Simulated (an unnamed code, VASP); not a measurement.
# HfS2: VASP beside the unnamed code, part 2 of 2

Wanted: the spread between two codes on one cell, functional and k mesh. The cell is taken from a series of runs on this material, whose earlier steps may have relaxed, scaled, displaced or heated it; both programs get it as it stands.

VASP 6.6.1 and the unnamed code.

So far: The structure; VASP: dielectric response, PBE.

## (3) the unnamed code: dielectric response, PBE

Level of this step: the unnamed code beside VASP: Kohn-Sham DFT, plane waves, PBE (unnamed code).

The unnamed code runs on its default PAW (the set named soft_2) files.

The same cell, functional and mesh now go to the unnamed code, which takes its cutoff from its data sets.

input.yaml reads:

```yaml
crystal:
  lattice:
    - [3.6470469358, 0.0, 0.0]
    - [-1.8235234679, 3.1584352952, 0.0]
    - [0.0, 0.0, 6.6137491155]
  atoms:
    - { symbol: Hf, position: [0.0, 0.0, 0.0] }
    - { symbol: S, position: [0.66666667, 0.33333333, 0.7819322639] }
    - { symbol: S, position: [0.33333333, 0.66666667, 0.2180677361] }
hamiltonian:
  xc: pbe
  pseudopotentials: { kind: paw }
kpoints:
  mp_grid: { grid: [7, 7, 4] }
scf:
  occupations: { method: fixed }
dielectric:
  method: response
```

Started as:

```bash
> dft run input.yaml --threads 2 --pin off --max-ram 4608MiB --backend cpu --events-out ev --progress --plain --runs-dir out
```

Numbers of over 12 decimals in the logs are rounded to 6 here.

Output:

```text
Engine: dft, aarch64-unknown-linux-gnu
Pseudopotentials: kind: paw
Pseudopotential: Hf, paw, valence charge 26, recommended cutoff 420 eV (normal), Hf.paw
Pseudopotential: S, paw, valence charge 6, recommended cutoff 420 eV (normal), S.paw
Functional definition: PBE
  parameter kappa = 0.804
  parameter beta = 0.066725
  exchange = pbe_x(kappa = kappa, mu = beta*pi^2/3)
  correlation = pbe_c(beta = beta)
Crystal: 3 atoms, lattice volume = 76.184 Å³
Basis set: ecut = 420 eV, 1487 PW (Γ), exchange–correlation on 50×50×90 points (8 copies of the dense FFT grid, shifted against one another)
Bands: 23, of which v1, the nominal top of the filled ones, is band 19 counted from 1 (18 counted from 0)
Symmetry: 12 space group operations
k-points: 60 of 196 (irreducible under 2 space group operations, time reversal used)
Non-local potential: Hf, projectors of the file, l = 0: 3, l = 1: 2, l = 2: 2, l = 3: 3
Non-local potential: S, projectors of the file, l = 0: 2, l = 1: 2, l = 2: 2
PAW form: soft (Blöchl's): semilocal exchange-correlation on the pseudo side does not see the compensation charge
PAW one-centre angular grid: Hf, 590 points (default); XC on 64 Gauss nodes
PAW one-centre angular grid: S, 110 points (default); XC on 64 Gauss nodes
Initial density: superposition of atomic densities (neutral atoms: chi_scale 0, normalization atom), corrected by the library's trained network
Initial wavefunctions: pseudopotential atomic-orbital guess
Functional: x = pbe(κ = 0.804, μ = 0.219515), c = pbe(β = 0.066725)
SCF iter   1: F=—  HF=-17530.208185 eV  |F-HF|=—  |Δ(HF+E_count)|=         —  Δρ=1.41e-3  dr2=2.00e-3  ethr=1.77e-3  ⟨swp⟩=5.0  Hψ=5319  notcnv=0  defer=104
preconditioner: auto → Resta (q_TF=auto, 2.430 Å⁻¹)  ε∞=5.0  [insulator: Δε(μ)=1.272 eV  Ē_g=11.693 eV  n_scr=22 (ndim 8)  ℏωp=23.3 eV  f_vac=0.193  ε∞_Penn≈5.0]
SCF iter   2: F=—  HF=-17530.207304 eV  |F-HF|=—  |Δ(HF+E_count)|=   8.81e-4  Δρ=8.43e-4  dr2=4.57e-4  ethr=5.26e-6  ⟨swp⟩=2.0  Hψ=3013  notcnv=0  defer=120
SCF iter   3: F=—  HF=-17530.207567 eV  |F-HF|=—  |Δ(HF+E_count)|=   2.62e-4  Δρ=2.25e-4  dr2=1.28e-4  ethr=1.20e-6  ⟨swp⟩=2.1  Hψ=1905  notcnv=0  defer=118
SCF iter   4: F=—  HF=-17530.207584 eV  |F-HF|=—  |Δ(HF+E_count)|=   1.76e-5  Δρ=7.69e-5  dr2=1.00e-5  ethr=3.38e-7  ⟨swp⟩=2.0  Hψ=2254  notcnv=0  defer=38
SCF iter   5: F=—  HF=-17530.207582 eV  |F-HF|=—  |Δ(HF+E_count)|=   2.39e-6  Δρ=6.70e-5  dr2=6.00e-6  ethr=2.64e-8  ⟨swp⟩=2.0  Hψ=2398  notcnv=0  defer=2
SCF iter   6: F=—  HF=-17530.207594 eV  |F-HF|=—  |Δ(HF+E_count)|=   1.26e-5  Δρ=1.67e-5  dr2=4.01e-7  ethr=1.58e-8  ⟨swp⟩=2.0  Hψ=2229  notcnv=0  defer=5
SCF iter   7: F=—  HF=-17530.207593 eV  |F-HF|=—  |Δ(HF+E_count)|=   1.87e-6  Δρ=7.49e-6  dr2=8.00e-8  ethr=1.05e-9  ⟨swp⟩=2.0  Hψ=2212  notcnv=0
SCF iter   8: F=—  HF=-17530.207593 eV  |F-HF|=—  |Δ(HF+E_count)|=   4.15e-8  Δρ=1.44e-6  dr2=2.51e-9  ethr=2.11e-10  ⟨swp⟩=2.5  Hψ=2247  notcnv=0
SCF iter   9: F=—  HF=-17530.207593 eV  |F-HF|=—  |Δ(HF+E_count)|=   2.35e-9  Δρ=5.10e-7  dr2=3.43e-10  ethr=6.60e-12  ⟨swp⟩=2.1  Hψ=2351  notcnv=0
SCF iter  10: F=-17530.207593 eV  HF=-17530.207593 eV  |F-HF|=7.28e-12  |Δ(HF+E_count)|=  3.27e-10  Δρ=9.52e-8  dr2=1.16e-11  ethr=1.00e-12  ⟨swp⟩=4.2  Hψ=4468  notcnv=0
SCF 1 converged in 10 iterations: F = -17530.207593 eV  dr2 = 1.16e-11
  greatest PAW one-centre occupation: 0.999 electrons in one spin orbital (limit 2), on the Hf atom at site 0 (counted from 0), in its partial waves of l = 0
NSCF: frozen V_eff on 6 k-points
DFPT response loops at Γ: preconditioner auto → none (the input reference at scf.mixing.eps_inf says where Resta's filter doesn't serve); β = 0.50; Broyden in place of MSR1
── the response to a field inside a basis, on 12×12×6 k-points: an SCF that follows is theirs, and a resumed run solves both again ──
Bands: 20, of which v1, the nominal top of the filled ones, is band 19 counted from 1 (18 counted from 0)
k-points: 234 of 864 (irreducible under 4 space group operations)
Initial density: handed on by an earlier stage of this run
Initial wavefunctions: pseudopotential atomic-orbital guess (no wavefunctions were taken with the density)
Eigensolver: Dense (234 Hₖ)
SCF iter   1: F=—  HF=-17530.207250 eV  |F-HF|=—  |Δ(HF+E_count)|=         —  Δρ=2.00e-4  dr2=3.56e-5  ethr=1.00e-1
preconditioner: auto → Resta (q_TF=auto, 2.430 Å⁻¹)  ε∞=6.4  [insulator: Δε(μ)=1.304 eV  Ē_g=10.049 eV  n_scr=22 (ndim 8)  ℏωp=23.3 eV  f_vac=0.191  ε∞_Penn≈6.4]
SCF iter   2: F=—  HF=-17530.207243 eV  |F-HF|=—  |Δ(HF+E_count)|=   7.17e-6  Δρ=9.83e-5  dr2=5.22e-6  ethr=9.37e-8
SCF iter   3: F=—  HF=-17530.207243 eV  |F-HF|=—  |Δ(HF+E_count)|=   2.67e-7  Δρ=3.52e-5  dr2=4.75e-7  ethr=1.37e-8
SCF iter   4: F=-17530.207243 eV  HF=-17530.207243 eV  |F-HF|=4.21e-8  |Δ(HF+E_count)|=   6.69e-8  Δρ=1.41e-5  dr2=9.91e-8  ethr=1.25e-9
SCF 1 converged in 4 iterations: F = -17530.207243 eV  dr2 = 9.91e-8
DFPT response loops at Γ: mixed as the last ones told, above
SCF converged after 10 iterations
Free energy (F): -17530.207593 eV
Harris-Foulkes:  -17530.207593 eV  (|F-HF|=7.28e-12)
Internal energy: -17530.207593 eV  (E = F + TS)
E sigma→0 (E₀):  -17530.207593 eV
Fermi energy:    7.077667 eV
--- Per-component energies (eV) ---
  E_band       = -279.482021
  E_kinetic    = 633.458611
  E_local      = -9244.265861  (includes V_loc(G=0)·N_el)
  E_nonlocal   = -1186.965235
  E_hartree    = 4271.546183
  E_xc         = -493.738328
  E_vxc        = -440.276669  (∫ρ·V_xc dr)
  E_paw        = -8127.263100  (= ΣΔE_a)
  E_vpaw       = 1415.474993  (= ΣTr[D̂ρ^β])
  E_aug_tail   = 0.000002  (compensation charges beyond the density's cutoff)
  E_ewald      = -3382.979863
  E_smearing   = -0.000000  (= −TS)
  E_closure    = 0.000000  (closes the sum)
  Σ components = -17530.207593   (vs F -17530.207593, Δ=0.00e0)
--- Band table (eV; the first three rows and the last of 60) ---
  k-point 0: bands = [... 15 lower, 4.4397, 6.7050, 7.0777, 7.0777, 9.1407, 9.1407, 9.7861, 12.3784]
  k-point 1: bands = [... 15 lower, 4.4435, 6.2557, 7.0636, 7.0636, 9.1360, 9.1360, 9.9291, 12.7929]
  k-point 2: bands = [... 15 lower, 4.4474, 5.8103, 7.0496, 7.0496, 9.1312, 9.1312, 10.0198, 12.8527]
  k-point 59: bands = [... 15 lower, 4.5988, 4.8655, 5.3171, 6.0454, 9.2374, 10.2963, 11.2576, 12.4225]
--- Dielectric response (ions clamped): 3 representative field directions + reference, inside a basis on a mesh of 864 k-points (Σ response iterations 15) ---
  ε∞ (high-frequency dielectric tensor):
        8.958443     0.000000     0.000000
        0.000000     8.958443     0.000000
        0.000000     0.000000     3.538160
  Born effective charges Z* (e; rows j = field, columns β = displacement):
    site 0:
         6.71152   -0.00000    0.00000
         0.00000    6.71152    0.00000
         0.00000    0.00000    1.41818
    site 1:
        -3.35576    0.00000   -0.00000
        -0.00000   -3.35576   -0.00000
        -0.00000   -0.00000   -0.70909
    site 2:
        -3.35576    0.00000   -0.00000
        -0.00000   -3.35576   -0.00000
        -0.00000   -0.00000   -0.70909
  Z* charge neutrality: 2.703e-3 e pre-enforcement
  solved inside a basis spanned on kpoints, on 12×12×6 k-points, its susceptibility summed on 14×14×8: ε∞ is read to err by 3.6e-2, Z* by 4.2e-2 e (field_mesh: kpoints solves on kpoints); Z* is corrected for what the basis lacks
```

Run time: 77 s. Hardware: 2 threads of Arm Neoverse V2, shared host; peak memory 1.3 GiB.

## (4) Differences

Known differences besides the potentials themselves: fixed occupations in the unnamed code, narrow Gaussian smearing in VASP; VASP's response is taken on the typed mesh, the unnamed code refines its own for the field response alone; the data sets hold 38 valence electrons in the unnamed code (default PAW (the set named soft_2) files) and 22 in VASP; the cutoff is 420 eV in the unnamed code and 400 eV in VASP. Total energies have different zeros and are not compared.

Compared:

```tsv
quantity	unnamed code	VASP	difference
ε∞ xx	8.96	9.79	-8.46 %
ε∞ yy	8.96	9.79	-8.46 %
ε∞ zz	3.54	3.54	+0.09 %
Born charge of Hf1 (mean of the diagonal) (e)	4.95	5.18	-0.23
Born charge of S2 (mean of the diagonal) (e)	-2.47	-2.59	+0.12
```

## (5) Further runs

Further runs change the set-up of one program: the unnamed code's method, potentials or start, or VASP's data sets, cutoff or form of LDA. The table gives the unnamed code less VASP for each quantity, since a change that brings one quantity closer may part another.

```tsv
run	ε∞ xx (%)	ε∞ yy (%)	ε∞ zz (%)	Born charge of Hf1 (mean of the diagonal) (e)	Born charge of S2 (mean of the diagonal) (e)
as above	-8.5	-8.5	0.087	-0.23	0.12
VASP with the data sets Hf_sv_GW and S_GW and a cutoff of 520 eV	-8.7	-8.7	-0.070	-0.25	0.12
VASP with the data sets Hf_pv and S_h and a cutoff of 650 eV	-8.5	-8.5	0.068	-0.23	0.11
```

## (6) VASP: single point, PBE

A single point gives forces, pressure and levels at one fixed geometry, so differences don't come from the geometry; what else differs is listed under the comparison.

INCAR reads:

```
SYSTEM = HfS2
PREC = Accurate
ENCUT = 400
EDIFF = 1E-06
NELM = 100
ISMEAR = 0
SIGMA = 0.05
LREAL = .FALSE.
ALGO = Normal
GGA = PE
NBANDS = 17
LASPH = .TRUE.
LORBIT = 11
LWAVE = .FALSE.
LCHARG = .FALSE.
KPAR = 2
ISIF = 2
```

POSCAR reads:

```
HfS2
1.0
    3.6470469358      0.0000000000      0.0000000000
   -1.8235234679      3.1584352952      0.0000000000
    0.0000000000      0.0000000000      6.6137491155
Hf S
1 2
Direct
    0.0000000000      0.0000000000      0.0000000000
    0.6666666700      0.3333333300      0.7819322639
    0.3333333300      0.6666666700      0.2180677361
```

KPOINTS reads:

```
Automatic mesh
0
Gamma
6 6 3
0 0 0
```

PAW data sets: Hf_pv and S (PBE family, release 64).

Started as:

```bash
> mpirun -np 2 vasp_std
```

Output:

```text
[... set-up lines as in an earlier step ...]
 entering main loop
       N       E                     dE             d eps       ncg     rms          rms(c)
DAV:   1     0.826840525636E+02    0.82684E+02   -0.94914E+03   594   0.915E+02
DAV:   2    -0.196405905895E+02   -0.10232E+03   -0.99265E+02   785   0.217E+02
DAV:   3    -0.247296285257E+02   -0.50890E+01   -0.50759E+01   767   0.437E+01
DAV:   4    -0.247999551047E+02   -0.70327E-01   -0.70263E-01   851   0.595E+00
[...]
DAV:  12    -0.229202025192E+02   -0.97752E-05   -0.31703E-05   712   0.320E-02    0.328E-02
DAV:  13    -0.229202071498E+02   -0.46306E-05   -0.10132E-05   669   0.179E-02    0.139E-02
DAV:  14    -0.229202076860E+02   -0.53615E-06   -0.12968E-06   656   0.764E-03
   1 F= -.22920208E+02 E0= -.22920208E+02  d E =-.693838E-22
```

Parts of OUTCAR (step 6):

```text
  Total        0.0083988      0.0083988      0.0231335      0.0000000     -0.0000000      0.0000000
  in kB        0.1766312      0.1766312      0.4865092      0.0000000     -0.0000000      0.0000000
  external PRESSURE =       0.2799239 kB  Pullay stress =       0.0000000 kB

 POSITION                                       TOTAL-FORCE (eV/Angst)
 -----------------------------------------------------------------------------------
      0.00000      0.00000      0.00000        -0.000000      0.000000      0.000000
      1.82352      1.05281      5.17150        -0.000000     -0.000000      0.002179
     -0.00000      2.10562      1.44225         0.000000      0.000000     -0.002179
 -----------------------------------------------------------------------------------
    total drift:                                0.000000      0.000000     -0.000000

  FREE ENERGIE OF THE ION-ELECTRON SYSTEM (eV)
  ---------------------------------------------------
  free  energy   TOTEN  =       -22.9202076860 eV

  energy  without entropy=      -22.9202076860  energy(sigma->0) =      -22.92020769

[... 1 part as in an earlier step ...]

[... 2 further parts left out ...]
[key lines of the parts left out:]
E-fermi :   2.3408
```

The run ends at a pressure of 0.03 GPa, with forces up to 0.0022 eV/Å.

## (7) the unnamed code: single point, PBE

The same cell, functional, mesh and smearing now go to the unnamed code, which takes its cutoff from its data sets.

The cell is taken from a series of runs on this material, whose earlier steps may have relaxed, scaled, displaced or heated it; both programs get it as it stands.

input.yaml, the sections that differ from step 3:

```yaml
kpoints:
  mp_grid: { grid: [6, 6, 3] }
scf:
  occupations: { method: gaussian, width: 0.05 }
  n_extra_bands: 4
output:
  forces: true
  stress: true
  eigenvalues: true
# crystal, hamiltonian: as in step 3
# dielectric: removed
```

Started as:

```bash
> dft run input.yaml --threads 2 --pin off --max-ram 4608MiB --backend cpu --events-out ev --progress --plain --runs-dir out
```

Output:

```text
[...]
Crystal: 3 atoms, lattice volume = 76.184 Å³
Basis set: ecut = 420 eV, 1487 PW (Γ), exchange–correlation on 50×50×90 points (8 copies of the dense FFT grid, shifted against one another)
Bands: 23, of which v1, the nominal top of the filled ones, is band 19 counted from 1 (18 counted from 0)
Symmetry: 12 space group operations
[...]
k-points: 17 of 108
[...]
P = ⅓ Tr σ = 0.5411 GPa (5.411 kbar)
--- Band table (eV; the first three rows and the last of 17) ---
  k-point 0: bands = [... 15 lower, 4.4406, 6.7072, 7.0803, 7.0803, 9.1389, 9.1389, 9.7842, 12.3798]
  k-point 1: bands = [... 15 lower, 4.4464, 6.0375, 7.0592, 7.0592, 9.1318, 9.1318, 9.9775, 12.8226]
  k-point 2: bands = [... 15 lower, 4.5900, 5.5646, 6.4981, 6.8959, 9.0371, 9.8946, 10.2535, 12.1450]
  k-point 16: bands = [... 15 lower, 3.6563, 5.2748, 5.2748, 5.2792, 9.8622, 10.6501, 10.6501, 13.0824]
[key lines of the parts left out:]
SCF converged after 7 iterations
Free energy (F): -17530.201222 eV
Fermi energy:    7.711820 eV
```

Run time: 1.3 s. Hardware: 2 threads of Arm Neoverse V2, shared host; peak memory 0.33 GiB.

The run ends at a pressure of 0.54 GPa, with forces up to 0.062 eV/Å.

## (8) Differences

Compared:

```tsv
quantity	unnamed code	VASP	difference
pressure (GPa)	0.54	0.03	+0.51
gap on the k mesh (eV)	1.265	1.279	-0.014
```

At this near-relaxed geometry the largest component of a force difference is 64 meV/Å. A gap on the mesh is an upper bound, since the band edges may lie between its points; neither run holds spin-orbit coupling, which can move the band edges of a compound of Hf.

## (9) Other set-ups

Further runs change the set-up of one program: the unnamed code's method, potentials or start, or VASP's data sets, cutoff or form of LDA. The table gives the unnamed code less VASP for each quantity, since a change that brings one quantity closer may part another.

```tsv
run	r.m.s. force difference (meV/Å)	pressure (GPa)	gap on the k mesh (eV)
as above	30	0.51	-0.014
VASP with the data sets Hf_sv_GW and S_GW and a cutoff of 520 eV	3.4	0.21	-0.0042
VASP with the data sets Hf_pv and S_h and a cutoff of 650 eV	30	0.44	-0.014
```

## (10) Results

```yaml
difference_in_eps_infinity_xx_dielectric_response_pbe: -8.5 %
r_m_s_force_difference_single_point_pbe: 30 meV/Å
difference_in_pressure_single_point_pbe: 0.51 GPa
```

**Reading.** The r.m.s. force difference is 30 meV/Å (single point, PBE), beyond the 12 meV/Å picked in this series as the mark of a large difference. Dielectric response, PBE, VASP with the data sets Hf_sv_GW and S_GW and a cutoff of 520 eV: the difference in ε∞ zz goes from 0.087 to -0.070 %. Single point, PBE, VASP with the data sets Hf_sv_GW and S_GW and a cutoff of 520 eV: r.m.s. force difference goes from 30 to 3.4 meV/Å; the difference in pressure goes from 0.51 to 0.21 GPa; the difference in gap on the k mesh goes from -0.014 to -0.0042 eV. Such differences can come from data sets, numerical settings and the points named under the comparisons, not from the functional's error against experiment.

## Rerun: too coarse a k mesh for the dielectric tensor

The main run discussed here is from an earlier part, so its input isn't shown above.

The dielectric tensor of VASP's dielectric run of HfS2 at PBE with ENCUT = 400 comes from a 7×7×4 mesh. It converges far more slowly with the k mesh than the energy does, because the transitions with the least energy weigh most and often lie in a small part of the zone. VASP doesn't warn of that, so only denser meshes can show it.

The rerun has a denser mesh. Changes to INCAR:

```diff
-KPAR = 2
+KPAR = 8
```

KPOINTS:

```
Automatic mesh
0
Gamma
14 14 8
0 0 0
```

KPAR shares the k points among the ranks. Before and after:

| run | k mesh | ε∞ xx | ε∞ zz |
| --- | --- | --- | --- |
| first run | 7×7×4 | 9.787 | 3.535 |
| the same again | 7×7×4 | 9.787 | 3.535 |
| test | 11×11×6 | 9.001 | 3.531 |
| rerun | 14×14×8 | 8.915 | 3.531 |

The last two rows agree within 0.087 in ε∞, so these results are converged in this setting to about that. The first run was on 2 MPI ranks of AMD EPYC 7R43 (Zen 3), shared host. The new runs used another build of VASP 6.6.1, on 8 MPI ranks of AMD EPYC (Zen 3) in a virtual machine, shared host.

The same test was made on these other runs of the study:

| run | quantity | first | rerun |
| --- | --- | --- | --- |
| PBE dielectric run, Hf_sv_GW + S_GW, rerun on 14×14×8 | ε∞ zz | 3.541 | 3.536 |
| PBE dielectric run, Hf_pv + S_h, rerun on 14×14×8 | ε∞ xx | 9.787 | 8.915 |
|  | ε∞ zz | 3.536 | 3.531 |

ε∞ xx goes from 9.787 to 8.915 (-8.9 %). The new values replace the first ones. Whatever else rests on the first run is still printed as it gave it, and may be off too.

Beside the unnamed code, whose run is unchanged and keeps its own mesh (differences are the unnamed code less VASP):

| quantity | unnamed code | VASP, first | VASP, rerun | difference, first | difference, rerun |
| --- | --- | --- | --- | --- | --- |
| ε∞ xx, PBE dielectric run, Hf_pv + S | 8.958 | 9.787 | 8.915 | -0.828 | +0.044 |
| ε∞ zz, PBE dielectric run, Hf_pv + S | 3.538 | 3.535 | 3.531 | +0.003 | +0.008 |
| mean Born charge of the first Hf (e), PBE dielectric run, Hf_pv + S | 4.947 | 5.180 | 4.953 | -0.233 | -0.006 |
| mean Born charge of the first S (e), PBE dielectric run, Hf_pv + S | -2.474 | -2.590 | -2.476 | +0.116 | +0.003 |
| ε∞ zz, PBE dielectric run, Hf_sv_GW + S_GW | 3.538 | 3.541 | 3.536 | -0.002 | +0.002 |
| ε∞ xx, PBE dielectric run, Hf_pv + S_h | 8.958 | 9.787 | 8.915 | -0.828 | +0.044 |
| ε∞ zz, PBE dielectric run, Hf_pv + S_h | 3.538 | 3.536 | 3.531 | +0.002 | +0.007 |
| mean Born charge of the first S (e), PBE dielectric run, Hf_pv + S_h | -2.474 | -2.587 | -2.475 | +0.114 | +0.001 |

The rerun lies closer to the unnamed code in some rows, and farther from it in others.

[Lines on the potential files, build, host, timing and source positions are cut from VASP's logs without a mark.]

[Logs are printed without paths, hosts, clocks, repeated set-up lines and the standing remarks that a program may print on its own settings, such as how far it seeks lower states.]

[Hosts, paths, dates, database ids (printed as entryN), source tags and the programs' standing remarks are cut or masked in the printed files.]
